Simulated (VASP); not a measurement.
# MgB2 (P6/mmm) in VASP: further runs

Runs on MgB2. Level: PBE. Tasks: single point.

Program: VASP 6.6.1. These are calculated values, not measurements. Logs are shortened: lines on timing, memory, paths and dates and some standing lists are left out, and cuts for length are marked.

### 1 The cell of the first run

The structure is hexagonal, space group P6/mmm (No. 191). The conventional cell has a = 3.027 Å, b = 3.027 Å, c = 3.564 Å, α = 90.00°, β = 90.00°, γ = 120.00°. Within 3.3 Å of Mg (site symmetry 6/mmm) lie 12 B at 2.50 Å and 6 Mg at 3.03 Å. B (site symmetry -6m2) has 3 B at 1.75 Å within 2.3 Å.

### 2 Single point, PBE (biaxial strain in the a-b plane: -1.5 %)

INCAR

```
PREC = Accurate
ENCUT = 600
EDIFF = 1E-6
ISMEAR = 0
SIGMA = 0.1
LREAL = F
LASPH = T
NELM = 120
ALGO = Normal
ISIF = 2
LWAVE = F
LCHARG = F
GGA = PE
NBANDS = 15
GGA_COMPAT = F
```

KPOINTS

```
regular mesh
0
Gamma
  15 15 12
```

POSCAR

```
MgB2
1.0
    3.0266753541      0.0000000000      0.0000000000
   -1.5133376771      2.6211777457      0.0000000000
    0.0000000000      0.0000000000      3.5636165281
Mg B
1 2
Direct
    0.0000000000      0.0000000000      0.0000000000
    0.6666666667      0.3333333333      0.5000000000
    0.3333333333      0.6666666667      0.5000000000
```

Potentials or basis: VASP PAW PBE potentials, release 64 (Mg_sv, B).

Launch:

```console
$ cat potpaw_PBE.64/Mg_sv/POTCAR potpaw_PBE.64/B/POTCAR > POTCAR
$ mpirun -np 1 vasp_std > vasp.out
```

OUTCAR:

```text
PREC = Accurate
   ENCUT = 600
   EDIFF = 1E-6
   ISMEAR = 0
   LREAL = F
   LASPH = T
   NELM = 120
   ISIF = 2
   GGA = PE

 ion  position               nearest neighbor table
   1  0.000  0.000  0.000-
   2  0.667  0.333  0.500-   3 1.75   3 1.75   3 1.75
   3  0.333  0.667  0.500-   2 1.75   2 1.75   2 1.75

  LATTYP: Found a hexagonal cell.
 ALAT       =     3.0266753541
 C/A-ratio  =     1.1774029624

  Lattice vectors:

 A1 = (   3.0266753541,   0.0000000000,   0.0000000000)
 A2 = (  -1.5133376771,   2.6211777457,   0.0000000000)
 A3 = (   0.0000000000,   0.0000000000,   3.5636165281)

Analysis of symmetry for initial positions (statically):
=====================================================================
 Subroutine PRICEL returns:
 Original cell was already a primitive cell.

 Routine SETGRP: Setting up the symmetry group for a
 hexagonal supercell.

 Subroutine GETGRP returns: Found 24 space group operations
 (whereof 24 operations were pure point group operations)
 out of a pool of 24 trial point group operations.

The static configuration has the point symmetry D_6h.

Analysis of symmetry for dynamics (positions and initial velocities):
=====================================================================
 Subroutine PRICEL returns:
 Original cell was already a primitive cell.

 Routine SETGRP: Setting up the symmetry group for a
 hexagonal supercell.

 Subroutine GETGRP returns: Found 24 space group operations
 (whereof 24 operations were pure point group operations)
 out of a pool of 24 trial point group operations.

The dynamic configuration has the point symmetry D_6h.

 Subroutine INISYM returns: Found 24 space group operations
 (whereof 24 operations are pure point group operations),
 and found     1 'primitive' translations

----------------------------------------------------------------------------------------

                                     Primitive cell

  volume of cell :      28.2718

  direct lattice vectors                    reciprocal lattice vectors
     3.026675354  0.000000000  0.000000000     0.330395527  0.190753947  0.000000000
    -1.513337677  2.621177746  0.000000000     0.000000000  0.381507893  0.000000000
     0.000000000  0.000000000  3.563616528     0.000000000  0.000000000  0.280613807

  length of vectors
     3.026675354  3.026675354  3.563616528     0.381507893  0.381507893  0.280613807

  position of ions in fractional coordinates (direct lattice)
     0.000000000  0.000000000  0.000000000
     0.666666667  0.333333333  0.500000000
     0.333333333  0.666666667  0.500000000

  ion indices of the primitive-cell ions
   primitive index   ion index
                 1           1
                 2           2
                 3           3

----------------------------------------------------------------------------------------

 KPOINTS: regular mesh

Automatic generation of k-mesh.
 Grid dimensions read from file:
 generate k-points for:   15   15   12

 Generating k-lattice:

  Cartesian coordinates                     Fractional coordinates (reciprocal lattice)
     0.022026368  0.012716930  0.000000000     0.066666667  0.000000000  0.000000000
     0.000000000  0.025433860  0.000000000     0.000000000  0.066666667  0.000000000
     0.000000000  0.000000000  0.023384484     0.000000000  0.000000000  0.083333333

  Length of vectors
     0.025433860  0.025433860  0.023384484

  Shift w.r.t. Gamma in fractional coordinates (k-lattice)
     0.000000000  0.000000000  0.000000000

 Subroutine IBZKPT returns following result:
 ===========================================

 Found    189 irreducible k-points:

 Following reciprocal coordinates:
            Coordinates               Weight
  0.000000  0.000000  0.000000      1.000000
  0.066667 -0.000000  0.000000      6.000000
  0.133333 -0.000000  0.000000      6.000000
  0.200000  0.000000  0.000000      6.000000
  0.266667 -0.000000  0.000000      6.000000
  0.333333 -0.000000  0.000000      6.000000
[... 16 lines left out ...]
  0.333333  0.200000  0.000000     12.000000
  0.400000  0.200000  0.000000      6.000000
 [... further k-points ...]
   k-points           NKPTS =    189   k-points in BZ     NKDIM =    189   number of bands    NBANDS=     15
   number of dos      NEDOS =    301   number of ions     NIONS =      3
   total plane-waves  NPLWV =  16128
   dimension x,y,z NGX =    24 NGY =   24 NGZ =   28
   dimension x,y,z NGXF=    48 NGYF=   48 NGZF=   56
   ions per type =               1   2
   NGX,Y,Z   is equivalent  to a cutoff of  13.18, 13.18, 13.06 a.u.
   NGXF,Y,Z  is equivalent  to a cutoff of  26.36, 26.36, 26.12 a.u.
 SYSTEM =  unknown system
   PREC   = accura    normal or accurate (medium, high low for compatibility)
   ISTART =      0    job   : 0-new  1-cont  2-samecut
   ICHARG =      2    charge: 1-file 2-atom 10-const
   ISPIN  =      1    spin polarized calculation?
   LNONCOLLINEAR =      F non collinear calculations
   LSORBIT =      F    spin-orbit coupling
   LASPH  =      T    aspherical Exc in radial PAW
   ENCUT  =  600.0 eV  44.10 Ry    6.64 a.u.   6.05  6.05  7.12*2*pi/ulx,y,z
   NELM   =    120;   NELMIN=  2; NELMDL= -5     # of ELM steps
   EDIFF  = 0.1E-05   stopping-criterion for ELM
   LREAL  =      F    real-space projection
   EDIFFG = 0.1E-04   stopping-criterion for IOM
   NSW    =      0    number of steps for IOM
   IBRION =     -1    ionic relax: 0-MD 1-quasi-New 2-CG
   NFREE  =      0    steps in history (QN), initial steepest desc. (CG)
   ISIF   =      2    stress and relaxation
   ISYM   =      2    0-nonsym 1-usesym 2-fastsym
   POTIM  = 0.5000    time-step for ionic-motion
   TEBEG  =    0.0;   TEEND  =   0.0 temperature during run
   PSTRESS=    0.0 pullay stress
   NELECT =      16.0000    total number of electrons
   NUPDOWN=      -1.0000    fix difference up-down
   EMIN   =  10.00;   EMAX   =-10.00  energy-range for DOS
   EFERMI =   0.00;   METHOD = LEGACY
   ISMEAR =     0;   SIGMA  =   0.10  broadening in eV -4-tet -1-fermi 0-gaus
   EFERMI_NEDOS =   21; number of points for ismear=-14 and -15
   IALGO  =     38    algorithm
   IMIX   =      4    mixing-type and parameters
     AMIX     =   0.40;   BMIX     =  1.00
     AMIX_MAG =   1.60;   BMIX_MAG =  1.00
  volume/ion in A,a.u.               =       9.42        63.60
  Fermi-wavevector in a.u.,A,eV,Ry     =   1.354141  2.558955 24.948956  1.833697
  Thomas-Fermi vector in A             =   2.481337
   LORBIT       =      0    0 simple, 1 ext, 2 COOP (PROOUT), +10 PAW based schemes
   GGA     = PE    functional components
   LHFCALC =     F    Hartree Fock is set to
   AEXX    =    0.0000 exact exchange contribution
   IVDW    =     0    specifies the selected vdW correction
   LEPSILON=     F    determine dielectric tensor
   LRPA    =     F    only Hartree local field effects (RPA)
 non-spin polarized calculation
 Gauss-broadening in eV      SIGMA  =   0.10
  energy-cutoff  :      600.00
  volume of cell :       28.27
 maximum number of plane-waves:       963
   NGX = 13   NGY = 13   NGZ = 15

 number of electron      16.0000012 magnetization

 Free energy of the ion-electron system (eV)
  ---------------------------------------------------
  ext. energy  EPLUGINS =         0.00000000
  ---------------------------------------------------
  free energy    TOTEN  =       -15.30731872 eV

  energy without entropy =      -15.30447411  energy(sigma->0) =      -15.30589641

 E-fermi :   5.3259     XC(G=0): -11.2128

 val. band max:        5.3013629750   @ k =   0.1333  -0.0000   0.2500
 cond. band min:       5.3485249370   @ k =   0.3333   0.2000   0.3333
 fundamental gap:      0.0471619620
 Fermi energy:         5.3259100019

 k-point     1 :       0.0000    0.0000    0.0000
  band No.  band energies     occupation
      1     -69.8760      2.00000
      2     -36.6335      2.00000
      3     -36.6335      2.00000
      4     -36.6158      2.00000
      5      -7.2987      2.00000
      6       1.9959      2.00000
      7       5.8208      0.00000
      8       5.8208      0.00000
      9       6.5194      0.00000
     10      12.0239      0.00000
     11      12.0239      0.00000
     12      14.1599      0.00000
     13      15.6543      0.00000
     14      18.6527      0.00000
     15      21.5662      0.00000

 k-point     2 :       0.0667   -0.0000    0.0000
  band No.  band energies     occupation
      1     -69.8759      2.00000
      2     -36.6356      2.00000
      3     -36.6340      2.00000
      4     -36.6155      2.00000
      5      -7.2186      2.00000
      6       2.0745      2.00000
      7       5.4144      0.21054
      8       5.6256      0.00002
      9       6.5933      0.00000
     10      11.9827      0.00000
     11      12.3821      0.00000
     12      14.2954      0.00000
     13      15.3482      0.00000
     14      19.0530      0.00000
     15      21.1979      0.00000

 k-point     3 :       0.1333   -0.0000    0.0000
  band No.  band energies     occupation
      1     -69.8754      2.00000
      2     -36.6416      2.00000
      3     -36.6354      2.00000
      4     -36.6146      2.00000
      5      -6.9789      2.00000
      6       2.3094      2.00000
      7       4.3874      2.00000
      8       5.1541      1.98492
      9       6.8218      0.00000
     10      11.7545      0.00000
     11      13.3384      0.00000
     12      14.5027      0.00000
     13      14.6629      0.00000
     14      20.1039      0.00000
     15      20.4826      0.00000
[... 343 lines left out ...]
 k-point    23 :       0.3333    0.2000    0.0000
  band No.  band energies     occupation
      1     -69.8716      2.00000
      2     -36.6751      2.00000
      3     -36.6545      2.00000
      4     -36.6081      2.00000
      5      -3.5344      2.00000
      6      -1.2855      2.00000
      7       0.9916      2.00000
      8       5.4909      0.01965
      9       8.4351      0.00000
     10      10.1087      0.00000
     11      11.7131      0.00000
     12      13.7174      0.00000
     13      14.9126      0.00000
     14      17.3795      0.00000
     15      18.6408      0.00000

 k-point    24 :       0.4000    0.2000    0.0000
  band No.  band energies     occupation
      1     -69.8714      2.00000
      2     -36.6760      2.00000
      3     -36.6556      2.00000
      4     -36.6078      2.00000
      5      -2.7786      2.00000
      6      -2.1406      2.00000
      7       0.8970      2.00000
      8       5.9072      0.00000
      9       7.9302      0.00000
     10      10.6752      0.00000
     11      11.2048      0.00000
     12      13.6536      0.00000
     13      14.7576      0.00000
     14      17.3419      0.00000
     15      19.7851      0.00000

 [... further k-points ...]
[... 5 lines left out ...]
  --------------------------------------------------------------------------------------
  -------------------------------------------------------------------------------------
  Total        1.3491183      1.3491183     -0.3632607     -0.0000000     -0.0000000     -0.0000000
  in kB       76.4552554     76.4552554    -20.5861795     -0.0000000     -0.0000000     -0.0000000
  external PRESSURE =      44.1081104 kB  Pullay stress =       0.0000000 kB

 VOLUME and BASIS-vectors are now :
 -----------------------------------------------------------------------------
  energy-cutoff  :      600.00
  volume of cell :       28.27
      direct lattice vectors                 reciprocal lattice vectors
     3.026675354  0.000000000  0.000000000     0.330395527  0.190753947  0.000000000
    -1.513337677  2.621177746  0.000000000     0.000000000  0.381507893  0.000000000
     0.000000000  0.000000000  3.563616528     0.000000000  0.000000000  0.280613807

 POSITION                                       TOTAL-FORCE (eV/Angst)
 -----------------------------------------------------------------------------------
      0.00000      0.00000      0.00000        -0.000000      0.000000     -0.000000
      1.51334      0.87373      1.78181         0.000000      0.000000      0.000000
     -0.00000      1.74745      1.78181         0.000000      0.000000     -0.000000
 -----------------------------------------------------------------------------------
    total drift:                               -0.000000      0.000000     -0.000000

  FREE ENERGIE OF THE ION-ELECTRON SYSTEM (eV)
  ---------------------------------------------------
  free  energy   TOTEN  =       -15.3073187191 eV

  energy  without entropy=      -15.3044741054  energy(sigma->0) =      -15.30589641
```

Wall time 26 s (1 thread of Intel Xeon 6975P-C (Granite Rapids), shared host); peak memory 0.21 GiB.

Results:

| Item | Value |
| --- | --- |
| Free energy | -15.3073 eV |
| Pressure | 4.4 GPa |
| Band gap on the k mesh | zero (band 8 reaches 6.97 eV, above the bottom of band 9 at 3.30 eV) |

Stress tensor (GPa, compression positive):
```
 7.65  0.00  0.00
 0.00  7.65  0.00
 0.00  0.00 -2.06
```

Caveat: the cell differs from its parent crystal (biaxial strain in the a-b plane: -1.5 %); the cutoff is under 1.25 times the usual one of these potentials, so pressure, stress and relaxed cells hold a basis-set (Pulay) error.

### 3 Single point, PBE (biaxial strain in the a-b plane: -4.5 %)

INCAR

```
PREC = Accurate
ENCUT = 600
EDIFF = 1E-6
ISMEAR = 0
SIGMA = 0.1
LREAL = False
LASPH = True
NELM = 120
ALGO = Normal
ISIF = 2
LWAVE = False
LCHARG = False
GGA = PE
NBANDS = 15
GGA_COMPAT = False
```

KPOINTS

```
Automatic mesh
0
Gamma
  15 15 12
```

POSCAR

```
MgB2
1.0
    2.9344923484      0.0000000000      0.0000000000
   -1.4672461742      2.5413449209      0.0000000000
    0.0000000000      0.0000000000      3.6271894691
Mg B
1 2
Direct
    0.0000000000      0.0000000000      0.0000000000
    0.6666666667      0.3333333333      0.5000000000
    0.3333333333      0.6666666667      0.5000000000
```

Potentials or basis: VASP PAW PBE potentials, release 64 (Mg_sv, B).

Launch:

```console
$ cat potpaw_PBE.64/Mg_sv/POTCAR potpaw_PBE.64/B/POTCAR > POTCAR
$ mpirun -np 1 vasp_std > vasp.out
```

Run time: 25 s. Hardware: 1 thread of Intel Xeon 6975P-C (Granite Rapids), shared host; peak memory 0.21 GiB.

Results (log left out):

```yaml
Free_energy: -15.1162 eV
Pressure: 15.2 GPa
Band_gap_on_the_k_mesh: zero (band 8 reaches 7.14 eV, above the bottom of band 9 at 3.66 eV)
```

Stress tensor (GPa, compression positive):
```
26.05  0.00  0.00
 0.00 26.05  0.00
 0.00  0.00 -6.65
```

Levels at points of the mesh, in eV from the Fermi level:
| k point | band 6 | band 7 | band 8 | band 9 | band 10 | band 11 |
| --- | --- | --- | --- | --- | --- | --- |
| (0.00, 0.00, 0.00) | -4.01 | 0.41 | 0.71 | 0.71 | 7.34 | 7.34 |
| (0.00, 0.00, 0.50) | -8.12 | 0.99 | 0.99 | 7.52 | 7.52 | 8.24 |

Caveat: the cell differs from its parent crystal (biaxial strain in the a-b plane: -4.5 %); the cutoff is under 1.25 times the usual one of these potentials, so pressure, stress and relaxed cells hold a basis-set (Pulay) error.

### 4 Single point, PBE (biaxial strain in the a-b plane: +4.5 %)

INCAR

```
SYSTEM = MgB2
PREC = Accurate
ENCUT = 600
EDIFF = 1E-6
ISMEAR = 0
SIGMA = 0.1
LREAL = .FALSE.
LASPH = .TRUE.
NELM = 120
ALGO = Normal
ISIF = 2
LWAVE = .FALSE.
LCHARG = .FALSE.
GGA = PE
NBANDS = 15
GGA_COMPAT = .FALSE.
```

KPOINTS

```
regular mesh
0
G
  15 15 12
  0 0 0
```

POSCAR

```
MgB2
1.0
    3.2110413655      0.0000000000      0.0000000000
   -1.6055206828      2.7808433952      0.0000000000
    0.0000000000      0.0000000000      3.4364706460
Mg B
1 2
Direct
    0.0000000000      0.0000000000      0.0000000000
    0.6666666667      0.3333333333      0.5000000000
    0.3333333333      0.6666666667      0.5000000000
```

Launch:

```console
$ cat potpaw_PBE.64/Mg_sv/POTCAR potpaw_PBE.64/B/POTCAR > POTCAR
$ mpirun -np 1 vasp_std > vasp.out
```

It took 38 s on 1 thread of Intel Xeon 6975P-C (Granite Rapids), shared host; peak memory 0.23 GiB.

Results (log left out):

```yaml
Free_energy: -15.1790 eV
Pressure: -10.7 GPa
Band_gap_on_the_k_mesh: zero (band 8 reaches 6.78 eV, above the bottom of band 9 at 2.70 eV)
```

Stress tensor (GPa, compression positive):
```
-17.21   0.00   0.00
  0.00 -17.21   0.00
  0.00   0.00   2.46
```

Levels at points of the mesh, in eV from the Fermi level:
```
           k point  band 5  band 6  band 7  band 8  band 9  band 10  band 11  band 12
(0.00, 0.00, 0.00)  -12.02   -2.13    0.04    0.04    2.61     5.44     5.44     6.49
(0.00, 0.00, 0.50)  -10.61   -6.94    0.51    0.51    5.92     5.92     6.92     8.22
```

Caveat: the cell differs from its parent crystal (biaxial strain in the a-b plane: +4.5 %); the cutoff is under 1.25 times the usual one of these potentials, so pressure, stress and relaxed cells hold a basis-set (Pulay) error.

(Continued in part 2 of 2.)

The «fundamental gap» in VASP's log is the distance between the sampled levels on either side of the Fermi energy, which even a metal has on a finite mesh.

Checking the settings:

A setting needs another look in the VASP runs behind these results. With these potentials the plane-wave cutoff is too low for an accurate stress. An incomplete basis shows most in the stress, where it acts as a false pressure (Pulay stress), and so also in a relaxed cell. The usual choice for stresses is about 1.3 times the largest ENMAX.

Each run in the table below was done again with the change shown and all else as before.

| run | change | quantity | first run | second run |
| --- | --- | --- | --- | --- |
| step 3: MgB2, PBE, 15×15×12 mesh, Mg_sv, input cell of 9.02 Å³ per atom | ENCUT 600 → 650 | pressure (GPa) | 15.15 | 14.95 |
| step 2: MgB2, PBE, 15×15×12 mesh, Mg_sv, input cell of 9.42 Å³ per atom | ENCUT 600 → 650 | pressure (GPa) | 4.41 | 4.21 |
| step 4: MgB2, PBE, 15×15×12 mesh, Mg_sv, input cell of 10.23 Å³ per atom | ENCUT 600 → 650 | pressure (GPa) | -10.65 | -10.82 |

As far as this setting goes, the second runs' values are the better ones. The other settings and the input cells are as before, and weren't tested. What the text above works out from the first values needs another look.

All runs used VASP 6.6.1, the later ones in a build with local bug fixes that don't change this comparison. The second runs took 32 s to 54 s each on one core of an Intel Xeon, on a shared host.
